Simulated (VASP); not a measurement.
Runs of VASP 6.6.1 on PmTe. The structure is cubic, space group Pm-3m (No. 221). Conventional cell: a = 3.763 Å, b = 3.763 Å, c = 3.763 Å, α = 90.00°, β = 90.00°, γ = 90.00°. Pm (site symmetry m-3m) has 8 Te at 3.26 Å as nearest neighbours. Around Te (site symmetry m-3m) lie 8 Pm at 3.26 Å. The cell comes from a database or a generator and needn't be the stable form of this composition.

| spin | U | fixed moment (μB) | gap on the mesh (eV) | pressure (GPa) | moment (μB) |
| --- | --- | --- | --- | --- | --- |
| collinear, ferromagnetic start | Pm f U = 2 eV | 1 | - | (a) | 1.00 |
| collinear, zero start | Pm f U = 3 eV | - | none | -0.5 | 0.00 |
| collinear, ferromagnetic start | Pm f U = 3 eV | 3 | - | 0.4 | 3.00 |
| collinear, ferromagnetic start | Pm f U = 2 eV | - | none | 3.0 | 4.87 |
| collinear, random start | Pm f U = 3 eV | - | - | (b) | 4.87 |

Alike in all rows: task single point; level LDA+U; potentials or basis VASP PAW PBE potentials, release 64 (Pm, Te); cell as given; k mesh 5 × 5 × 5; cutoff (eV) 520; smearing gaussian 0.05 eV.

Q: Fill in the values left out.

A: (a) 1.2; (b) 3.9.

Caveats: the magnetic or orbital state may not be the lowest; the PAW data sets were made with another functional, which shifts forces and pressure a little; spin-orbit coupling is left out, which moves the levels of the heavy elements; the U is typed as a test and isn't derived for this compound; the total moment is fixed, so each spin has its own Fermi level (some runs); the moment is held away from its start (some runs); the bands computed are all filled at some k points, so no gap is given (some runs).

A k mesh can miss the band edges, and the runs leave out spin-orbit coupling on Pm, Te.

A gap of «none» marks a metal or a gap under the smearing width.

Time and hardware: 5 timed runs behind this (LDA+U single point; inputs of 2 atoms) took 27 to 53 s of wall time each (median 44 s), on one MPI rank of Intel Xeon Platinum 8375C (Ice Lake). Launch command: `mpirun -np 1 vasp_std > vasp.out`. The hosts were shared with other jobs, which can slow a run.

Follow-up:

The output of one of the VASP runs behind these results (PmTe, LDA+U, 5×5×5 mesh) holds a warning:

```
Your highest band is occupied at some k-points! Unless you are
performing a calculation for an insulator or semiconductor, without
unoccupied bands, you have included TOO FEW BANDS!! Please increase
the parameter NBANDS in file INCAR to ensure that the highest band
is unoccupied at all k-points. It is always recommended to include
a few unoccupied bands to accelerate the convergence of
molecular-dynamics runs (even for insulators or semiconductors),
since the presence of unoccupied bands improves wavefunction
prediction and helps to suppress 'band-crossings'.
```

With 15 bands the highest one wasn't always empty. A run without an empty band can't tell whether further states should be occupied, and if they should, its results are off.

The run was repeated with this line in the INCAR, all else as before:

```
NBANDS = 21
```

The warning no longer appears.

|  | first run | second run |
| --- | --- | --- |
| pressure (GPa) | 3.94 | 3.78 |
| size of the cell's net moment (μB) | 4.87 | 4.87 |

Here the values hardly move, which could only be known by checking.

Both runs used VASP 6.6.1, the later one in a build with local bug fixes. The second took 32 s on one core of an Intel Xeon Platinum 8375C, on a shared host.
